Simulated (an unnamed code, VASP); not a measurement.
# CdCl2 in two plane-wave programs, part 2 of 3

Aim: how closely do two programs agree when they are given the same cell, functional and k mesh? The cell is taken from a series of VASP runs on this material, whose earlier steps may have relaxed, scaled or displaced it; both programs get it as it stands. Valence electrons are named where the data sets of a main pair hold unlike numbers.

VASP 6.6.1 and the unnamed code.

So far: Starting point; VASP: zone-centre phonons, LDA.

### Step 2. VASP: zone-centre phonons, LDA (continued)

Level of this step: LDA; plane waves and PAW (Cd, Cl) (VASP).

Numbers of over 12 decimals in the logs are rounded to 6 here.

From OUTCAR (step 2):

```text
ion  position               nearest neighbor table
   1  0.500  0.500  0.000-   2 2.62   3 2.62   3 2.62   2 2.62   2 2.62   3 2.62
   2  0.812  0.802  0.224-   1 2.62   1 2.62   1 2.62
   3  0.188  0.198  0.776-   1 2.62   1 2.62   1 2.62

  LATTYP: Found a triclinic cell.
 ALAT       =     3.8578959205
 B/A-ratio  =     2.4168050956
 C/A-ratio  =     4.4220188651
 COS(alpha) =     0.0009748485
 COS(beta)  =     0.6500702046
 COS(gamma) =     0.7493429965

 Subroutine GETGRP returns: Found  2 space group operations
 (whereof  2 operations were pure point group operations)

The static configuration has the point symmetry S_2 .

 Found    436 irreducible k-points:

   k-points           NKPTS =    436   k-points in BZ     NKDIM =    436   number of bands    NBANDS=     19

   dimension x,y,z NGX =    28 NGY =   28 NGZ =   42
   dimension x,y,z NGXF=    56 NGYF=   56 NGZF=   84

   ENCUT  =  400.0 eV  29.40 Ry    5.42 a.u.   6.29  6.29 10.14*2*pi/ulx,y,z

   NELECT =      26.0000    total number of electrons

 k-points in reciprocal lattice and weights: Automatic mesh
   0.00000000  0.00000000  0.00000000       0.001
   0.08333333  0.00000000 -0.00000000       0.002
   0.16666667  0.00000000 -0.00000000       0.002
   0.25000000 -0.00000000 -0.00000000       0.002
   0.33333333  0.00000000 -0.00000000       0.002
   0.41666667 -0.00000000 -0.00000000       0.002
   0.50000000 -0.00000000 -0.00000000       0.001
   0.00000000  0.08333333  0.00000000       0.002
   0.08333333  0.08333333 -0.00000000       0.002
[...]
0.41666667  0.50000000  0.50000000       0.002
   0.50000000  0.50000000  0.50000000       0.001

 average (electrostatic) potential at core
       1 -41.0164       2 -98.4858       3 -98.4858

  Total       -1.0991421     -1.1334772     -0.5462021      0.0257564     -0.0007569      0.0005199
  in kB      -22.1129222    -22.8036873    -10.9886824      0.5181767     -0.0152283      0.0104592
  external PRESSURE =     -18.6350973 kB  Pullay stress =       0.0000000 kB

  energy-cutoff  :      400.00
  volume of cell :       79.64
      direct lattice vectors                 reciprocal lattice vectors
     3.857618000  0.000000000  0.000000000     0.259227326 -0.148348443 -0.015770254
     1.916180000  3.348375000  0.000000000     0.000000000  0.298652331 -0.022819721
     0.644674000  0.471096000  6.165453000     0.000000000  0.000000000  0.162194084

 POSITION                                       TOTAL-FORCE (eV/Angst)
 -----------------------------------------------------------------------------------
      2.88690      1.67419      0.00000         0.000000      0.000000      0.000000
      4.81348      2.79081      1.38183        -0.002150      0.002321     -0.001769
      1.60500      1.02866      4.78363         0.002150     -0.002321      0.001769
 -----------------------------------------------------------------------------------
    total drift:                                0.000000      0.000000      0.000000

 MACROSCOPIC STATIC DIELECTRIC TENSOR (including local field effects in DFT)
 ------------------------------------------------------
           3.598597    -0.012472    -0.002818
          -0.012473     3.613322    -0.005668
          -0.002817    -0.005668     2.748375
 ------------------------------------------------------

 PIEZOELECTRIC TENSOR (including local field effects)  for field in x, y, z        (C/m^2)
          XX          YY          ZZ          XY          YZ          ZX
  --------------------------------------------------------------------------------
  x     0.00000     0.00000     0.00000     0.00000     0.00000     0.00000
  y     0.00000     0.00000     0.00000     0.00000     0.00000     0.00000
  z     0.00000     0.00000     0.00000     0.00000     0.00000     0.00000

 BORN EFFECTIVE CHARGES (including local field effects) (in |e|, cummulative output)
 ---------------------------------------------------------------------------------
 ion    1
    1     2.65997    -0.00412    -0.00142
    2    -0.00409     2.66366    -0.00047
    3    -0.00372    -0.00295     1.33175
 ion    2
    1    -1.32998     0.00206     0.00071
    2     0.00205    -1.33183     0.00024
    3     0.00186     0.00147    -0.66587
 ion    3
    1    -1.32998     0.00206     0.00071
    2     0.00205    -1.33183     0.00024
    3     0.00186     0.00147    -0.66587

 Eigenvectors and eigenvalues of the dynamical matrix
 ----------------------------------------------------

   1 f  =    6.455025 THz    40.558118 2PiTHz  215.316454 cm-1    26.695826 meV
             X         Y         Z           dx          dy          dz
      2.886899  1.674187  0.000000     0.000000   -0.000000   -0.000000
      4.813475  2.790811  1.381826     0.001213    0.004005   -0.707094
      1.604997  1.028660  4.783627    -0.001213   -0.004005    0.707094

   2 f  =    6.112375 THz    38.405185 2PiTHz  203.886884 cm-1    25.278741 meV
             X         Y         Z           dx          dy          dz
      2.886899  1.674187  0.000000     0.012440    0.009193    0.621201
      4.813475  2.790811  1.381826    -0.010671   -0.007670   -0.553861
      1.604997  1.028660  4.783627    -0.010671   -0.007670   -0.553861

   3 f  =    4.651995 THz    29.229346 2PiTHz  155.173848 cm-1    19.239096 meV
             X         Y         Z           dx          dy          dz
      2.886899  1.674187  0.000000     0.525865    0.332081   -0.014439
      4.813475  2.790811  1.381826    -0.467672   -0.295949    0.013673
      1.604997  1.028660  4.783627    -0.467672   -0.295949    0.013673

   4 f  =    4.626323 THz    29.068044 2PiTHz  154.317521 cm-1    19.132926 meV
             X         Y         Z           dx          dy          dz
      2.886899  1.674187  0.000000    -0.331900    0.523943   -0.000768
      4.813475  2.790811  1.381826     0.296219   -0.468952    0.000978
      1.604997  1.028660  4.783627     0.296219   -0.468952    0.000978

   5 f  =    3.949269 THz    24.813987 2PiTHz  131.733423 cm-1    16.332855 meV
             X         Y         Z           dx          dy          dz
      2.886899  1.674187  0.000000    -0.000000   -0.000000   -0.000000
      4.813475  2.790811  1.381826     0.066681   -0.703945   -0.003872
      1.604997  1.028660  4.783627    -0.066681    0.703945    0.003872

   6 f  =    3.906945 THz    24.548057 2PiTHz  130.321647 cm-1    16.157818 meV
             X         Y         Z           dx          dy          dz
      2.886899  1.674187  0.000000     0.000000   -0.000000   -0.000000
      4.813475  2.790811  1.381826    -0.703955   -0.066673   -0.001585
      1.604997  1.028660  4.783627     0.703955    0.066673    0.001585

   7 f/i=    0.002972 THz     0.018675 2PiTHz    0.099144 cm-1     0.012292 meV
             X         Y         Z           dx          dy          dz
      2.886899  1.674187  0.000000     0.687113    0.252020    0.277442
      4.813475  2.790811  1.381826     0.386344    0.141772    0.155988
      1.604997  1.028660  4.783627     0.386344    0.141772    0.155988

   8 f/i=    0.005003 THz     0.031432 2PiTHz    0.166868 cm-1     0.020689 meV
             X         Y         Z           dx          dy          dz
      2.886899  1.674187  0.000000    -0.329308    0.127328    0.699574
      4.813475  2.790811  1.381826    -0.184450    0.071398    0.392238
      1.604997  1.028660  4.783627    -0.184450    0.071398    0.392238

   9 f/i=    0.011184 THz     0.070271 2PiTHz    0.373059 cm-1     0.046253 meV
             X         Y         Z           dx          dy          dz
      2.886899  1.674187  0.000000    -0.180515    0.731707   -0.217997
      4.813475  2.790811  1.381826    -0.100696    0.408952   -0.121929
      1.604997  1.028660  4.783627    -0.100696    0.408952   -0.121929

 MACROSCOPIC STATIC DIELECTRIC TENSOR IONIC CONTRIBUTION
 ------------------------------------------------------
           4.188257    -0.038698    -0.024354
          -0.038698     4.229973    -0.018354
          -0.024354    -0.018354     0.607151
 ------------------------------------------------------

 ELASTIC MODULI CONTR FROM IONIC RELAXATION (kBar)
 Direction    XX          YY          ZZ          XY          YZ          ZX
 --------------------------------------------------------------------------------
 XX        -273.6213   -270.3869   -353.8146     -5.3072    -14.1421     -5.1845
 YY        -270.3869   -270.4660   -351.6299     -2.0429      6.4136     -4.6039
 ZZ        -353.8146   -351.6299   -458.7637     -4.9327     -5.8190     -3.8082
 XY          -5.3072     -2.0429     -4.9327     -3.2474    -20.1819      1.1008
 YZ         -14.1421      6.4136     -5.8190    -20.1819   -127.6777     -5.9448
 ZX          -5.1845     -4.6039     -3.8082      1.1008     -5.9448   -194.0792
 --------------------------------------------------------------------------------

 PIEZOELECTRIC TENSOR IONIC CONTR  for field in x, y, z        (C/m^2)
          XX          YY          ZZ          XY          YZ          ZX
  --------------------------------------------------------------------------------
  x    -0.00000    -0.00000    -0.00000    -0.00000    -0.00000     0.00000
  y    -0.00000    -0.00000    -0.00000    -0.00000    -0.00000    -0.00000
  z     0.00000     0.00000     0.00000     0.00000     0.00000     0.00000
```

The gap is read on the k-mesh alone, so it is an upper bound where the band edges lie off the mesh. Energies printed during the response cycles are not total energies of the cell.

### Step 3. The unnamed code: zone-centre phonons, LDA

The unnamed code runs on its default PAW (the set named soft_2) files.

The same cell, functional (in two slightly different forms) and mesh now go to the unnamed code, which takes its cutoff from its data sets.

The input, input.yaml:

```yaml
crystal:
  lattice:
    - [3.857618, 0.0, 0.0]
    - [1.91618, 3.348375, 0.0]
    - [0.644674, 0.471096, 6.165453]
  atoms:
    - { symbol: Cd, position: [0.5, 0.5, 0.0] }
    - { symbol: Cl, position: [0.8119801272, 0.8019492621, 0.2241240807] }
    - { symbol: Cl, position: [0.1880198728, 0.1980507379, 0.7758759193] }
hamiltonian:
  xc: lda
  pseudopotentials: { kind: paw }
kpoints:
  mp_grid: { grid: [12, 12, 6] }
scf:
  occupations: { method: fixed }
phonons:
  method: dfpt
  qpoints: [[0, 0, 0]]
  dielectric: true
  rigid_motions: translations
```

On the command line:

```bash
$ dft run input.yaml --threads 4 --pin off --max-ram 9216MiB --backend cpu --events-out ev --progress --plain --runs-dir out
```

Log:

```text
Engine: dft, aarch64-unknown-linux-gnu
Pseudopotentials: kind: paw
Pseudopotential: Cd, paw, valence charge 20, recommended cutoff 420 eV (normal), Cd.paw
Pseudopotential: Cl, paw, valence charge 7, recommended cutoff 420 eV (normal), Cl.paw
Functional definition: SPW92
  exchange = slater_x
  correlation = pw_c
Crystal: 3 atoms, lattice volume = 79.638 Å³
Basis set: ecut = 420 eV, 1573 PW (Γ), exchange–correlation on 54×54×90 points (8 copies of the dense FFT grid, shifted against one another)
Bands: 21, of which v1, the nominal top of the filled ones, is band 17 counted from 1 (16 counted from 0)
Symmetry: 2 space group operations
k-points: 436 of 864 (irreducible under 1 space group operation, time reversal used)
Non-local potential: Cd, projectors of the file, l = 0: 3, l = 1: 2, l = 2: 2, l = 3: 1
Non-local potential: Cl, projectors of the file, l = 0: 2, l = 1: 2, l = 2: 2
PAW form: soft (Blöchl's): semilocal exchange-correlation on the pseudo side does not see the compensation charge
PAW frozen core: Cd, regenerated for the run's functional, and the local potential with it (the file was generated under x = pbe(κ = 0.804, μ = 0.219515), c = pbe(β = 0.066725))
PAW frozen core: Cl, regenerated for the run's functional, and the local potential with it (the file was generated under x = pbe(κ = 0.804, μ = 0.219515), c = pbe(β = 0.066725))
PAW one-centre angular grid: Cd, 590 points (default); XC on 64 Gauss nodes
PAW one-centre angular grid: Cl, 110 points (default); XC on 64 Gauss nodes
Initial density: superposition of atomic densities (neutral atoms: chi_scale 0, normalization atom), corrected by the library's trained network
Initial wavefunctions: pseudopotential atomic-orbital guess
Functional: x = slater, c = lda
SCF iter   1: F=—  HF=-10209.167542 eV  |F-HF|=—  |Δ(HF+E_count)|=         —  Δρ=8.24e-3  dr2=4.91e-2  ethr=1.77e-3  ⟨swp⟩=5.0  Hψ=36181  notcnv=0  defer=863
preconditioner: auto → Resta (q_TF=auto, 2.367 Å⁻¹)  ε∞=3.9  [insulator: Δε(μ)=3.298 eV  Ē_g=12.469 eV  n_scr=22 (ndim 8)  ℏωp=21.2 eV  f_vac=0.202  ε∞_Penn≈3.9]
SCF iter   2: F=—  HF=-10209.153162 eV  |F-HF|=—  |Δ(HF+E_count)|=   1.44e-2  Δρ=3.54e-3  dr2=8.42e-3  ethr=1.44e-4  ⟨swp⟩=3.0  Hψ=18369  notcnv=0  defer=872
SCF iter   3: F=—  HF=-10209.150736 eV  |F-HF|=—  |Δ(HF+E_count)|=   2.43e-3  Δρ=8.94e-4  dr2=4.33e-4  ethr=2.48e-5  ⟨swp⟩=2.0  Hψ=12222  notcnv=0  defer=872
SCF iter   4: F=—  HF=-10209.150696 eV  |F-HF|=—  |Δ(HF+E_count)|=   3.94e-5  Δρ=2.34e-4  dr2=4.56e-5  ethr=1.27e-6  ⟨swp⟩=2.1  Hψ=12525  notcnv=0  defer=716
SCF iter   5: F=—  HF=-10209.150697 eV  |F-HF|=—  |Δ(HF+E_count)|=   4.34e-7  Δρ=6.49e-5  dr2=4.39e-6  ethr=1.34e-7  ⟨swp⟩=3.0  Hψ=18549  notcnv=0  defer=10
SCF iter   6: F=—  HF=-10209.150688 eV  |F-HF|=—  |Δ(HF+E_count)|=   8.94e-6  Δρ=1.12e-5  dr2=2.29e-7  ethr=1.29e-8  ⟨swp⟩=2.0  Hψ=11700  notcnv=0  defer=6
SCF iter   7: F=—  HF=-10209.150688 eV  |F-HF|=—  |Δ(HF+E_count)|=   4.96e-8  Δρ=3.65e-6  dr2=1.32e-8  ethr=6.74e-10  ⟨swp⟩=2.0  Hψ=11764  notcnv=0  defer=4
SCF iter   8: F=—  HF=-10209.150688 eV  |F-HF|=—  |Δ(HF+E_count)|=   4.82e-9  Δρ=1.14e-6  dr2=1.38e-9  ethr=3.90e-11  ⟨swp⟩=2.3  Hψ=14373  notcnv=0  defer=4
SCF iter   9: F=-10209.150688 eV  HF=-10209.150688 eV  |F-HF|=3.27e-11  |Δ(HF+E_count)|=  5.84e-10  Δρ=2.04e-7  dr2=5.33e-11  ethr=1.00e-12  ⟨swp⟩=5.9  Hψ=52951  notcnv=0
SCF 1 converged in 9 iterations: F = -10209.150688 eV  dr2 = 5.33e-11
  greatest PAW one-centre occupation: 1.000 electrons in one spin orbital (limit 2), on the Cd atom at site 0 (counted from 0), in its partial waves of l = 0
DFPT response loops at Γ: preconditioner auto → none (the input reference at scf.mixing.eps_inf says where Resta's filter doesn't serve); β = 0.50; Broyden in place of MSR1
SCF converged after 9 iterations
Free energy (F): -10209.150688 eV
Harris-Foulkes:  -10209.150688 eV  (|F-HF|=3.27e-11)
Internal energy: -10209.150688 eV  (E = F + TS)
E sigma→0 (E₀):  -10209.150688 eV
Fermi energy:    2.859800 eV
--- Per-component energies (eV) ---
  E_band       = -600.260319
  E_kinetic    = 825.946338
  E_local      = -5412.048319  (includes V_loc(G=0)·N_el)
  E_nonlocal   = 103.242748
  E_hartree    = 2442.517651
  E_xc         = -385.719214
  E_vxc        = -462.159602  (∫ρ·V_xc dr)
  E_paw        = -5199.404330  (= ΣΔE_a)
  E_vpaw       = -540.276947  (= ΣTr[D̂ρ^β])
  E_aug_tail   = 0.000210  (compensation charges beyond the density's cutoff)
  E_ewald      = -2584.833323
  E_core_change = 1.147552  (= ΣΔE_core)
  E_smearing   = -0.000000  (= −TS)
  E_closure    = -0.000000  (closes the sum)
  Σ components = -10209.150688   (vs F -10209.150688, Δ=0.00e0)
--- Band table (eV; the first three rows and the last of 436) ---
  k-point 0: bands = [... 13 lower, 2.1866, 2.5913, 2.7272, 2.7936, 6.2436, 8.7862, 11.7055, 11.8005]
  k-point 1: bands = [... 13 lower, 2.1622, 2.3971, 2.7541, 2.7889, 6.4555, 8.7700, 11.7052, 11.7699]
  k-point 2: bands = [... 13 lower, 2.1189, 2.1620, 2.7786, 2.8019, 6.8836, 8.7067, 11.7066, 11.7256]
  k-point 435: bands = [... 13 lower, 1.2507, 1.7519, 2.4624, 2.6840, 7.5664, 9.8579, 11.7563, 12.5808]
--- Phonons (Γ-DFPT): 6 representative perturbations + reference, on 436 of 864 k-points (Σ response iterations 18) ---
  k mesh reduced under 1 symmetry operation, with k and −k counted as one. Each operation leaves every solved perturbation unchanged. A smaller set is not considered because the run solves the response to a homogeneous field
  ASR residual: 1.263e-4 → 0.000e0 eV/Å²; symmetrization residual: 2.244e-5 eV/Å²
  ASR residual per site (eV/Å²): 3.54e-5 1.26e-4 1.26e-4
  Γ frequencies (cm⁻¹): 0.00 0.00 0.00 126.80 127.50 149.57 150.35 201.14 213.10
  ε∞ (high-frequency dielectric tensor):
        3.635309    -0.012633    -0.002885
       -0.012633     3.650169    -0.005758
       -0.002885    -0.005758     2.754934
  ε⁰ (static dielectric tensor: ions relaxed, cell fixed):
        8.129280    -0.040113    -0.026913
       -0.040113     8.196581    -0.024600
       -0.026913    -0.024600     3.370138
  ε⁰ − ε∞ (ionic part):
        4.493971    -0.027480    -0.024028
       -0.027480     4.546411    -0.018842
       -0.024028    -0.018842     0.615205
  softest optical mode at Γ: 126.80 cm⁻¹; the repairs (sum rule, projections) moved no ω² at Γ by more than (1.61 cm⁻¹)²
  Born effective charges Z* (e; rows j = field, columns β = displacement):
    site 0:
         2.67271   -0.00418   -0.00145
        -0.00415    2.67643   -0.00048
        -0.00372   -0.00293    1.32301
    site 1:
        -1.33636    0.00209    0.00072
         0.00208   -1.33822    0.00024
         0.00186    0.00147   -0.66151
    site 2:
        -1.33636    0.00209    0.00072
         0.00208   -1.33822    0.00024
         0.00186    0.00147   -0.66151
  Z* charge neutrality: 3.471e-5 e pre-enforcement
  k-mesh period / interband length: 37.3 Å / 1.51 Å = 24.67 at k = (0.0000, 0.0000, 0.0000), direct gap 3.450 eV — 14 or more, which is no proof of convergence
  optical modes at Γ without the LO–TO term, one row a degenerate level:
      ω (cm⁻¹)  modes    IR ((D/Å)²/amu)
        126.80      1             0.0000
        127.50      1             0.0000
        149.57      1             3.8065
        150.35      1             3.7839
        201.14      1             0.9300
        213.10      1             0.0000
  optical modes at Γ + LO–TO along q̂ = [1.0000, 0.0000, 0.0000]:
      ω (cm⁻¹)  modes    IR ((D/Å)²/amu)
[...]
optical modes at Γ + LO–TO along q̂ = [0.0000, 1.0000, 0.0000]:
      ω (cm⁻¹)  modes    IR ((D/Å)²/amu)
[...]
213.10      1             0.0000
        224.25      1             3.7991
  optical modes at Γ + LO–TO along q̂ = [0.0000, 0.0000, 1.0000]:
      ω (cm⁻¹)  modes    IR ((D/Å)²/amu)
        126.80      1             0.0000
        127.50      1             0.0000
        149.57      1             3.8067
        150.37      1             3.7845
        213.10      1             0.0000
        222.44      1             0.9292
--- Phonons (arbitrary-q DFPT): 1 explicit q-point ---
  q = [0, 0, 0] (of the zone-centre solve; hermiticity 6.38e-6, symmetrization 2.78e-7): -0.00 -0.00 0.00 126.80 127.50 149.57 150.35 201.14 213.10
  sum rule: each row above includes the acoustic sum rule's correction from the zone centre's row sums; it moved no ω² by more than (1.00 cm⁻¹)²
```

Wall time 4.1 min (4 threads of Arm Neoverse V1, shared host); peak memory 2.5 GiB; 16 min of CPU time.

In the SCF lines HF is the Harris–Foulkes energy and dr2 the Hartree energy of the density residual, in eV; the loop may stop once dr2 is under the threshold and the program's other checks hold. Hψ counts applications of the Hamiltonian.

### Step 4. Differences

Known differences besides the potentials themselves: the two LDA forms differ slightly; the data sets hold 34 valence electrons in the unnamed code (on its default PAW (the set named soft_2) files) and 26 in VASP; the cutoff is 420 eV in the unnamed code and 400 eV in VASP; VASP's log shows a relativistic correction to its local exchange, the unnamed code's none. Total energies have different zeros and are not compared.

The two programs side by side:

| quantity | unnamed code | VASP | difference |
| --- | --- | --- | --- |
| ε∞ xx | 3.64 | 3.60 | +1.02 % |
| ε∞ yy | 3.65 | 3.61 | +1.02 % |
| ε∞ zz | 2.75 | 2.75 | +0.24 % |
| Born charge of Cd1 (mean of the diagonal) (e) | 2.22 | 2.22 | +0.01 |
| Born charge of Cl2 (mean of the diagonal) (e) | -1.11 | -1.11 | 0.00 |
| optical mode 1 (cm⁻¹) | 126.8 | 130.3 | -2.70 % |
| optical mode 2 (cm⁻¹) | 127.5 | 131.7 | -3.21 % |
| optical mode 3 (cm⁻¹) | 149.6 | 154.3 | -3.08 % |
| optical mode 4 (cm⁻¹) | 150.3 | 155.2 | -3.11 % |
| optical mode 5 (cm⁻¹) | 201.1 | 203.9 | -1.35 % |
| optical mode 6 (cm⁻¹) | 213.1 | 215.3 | -1.03 % |

Modes are paired by rising frequency, not by their patterns, so a pair may set unlike modes beside each other; they are those without the splitting of longitudinal modes.

(Continued in part 3 of 3.)

[Lines on the potential files, build, host, timing and source positions are cut from VASP's logs without a mark.]

[Logs are printed without paths, hosts, clocks, repeated set-up lines and the standing remarks that a program may print on its own settings, such as how far it seeks lower states.]

[Hosts, paths, dates, database ids (printed as entryN), source tags and the programs' standing remarks are cut or masked in the printed files.]

[VASP runs that did not converge can be left out without a line of their own.]
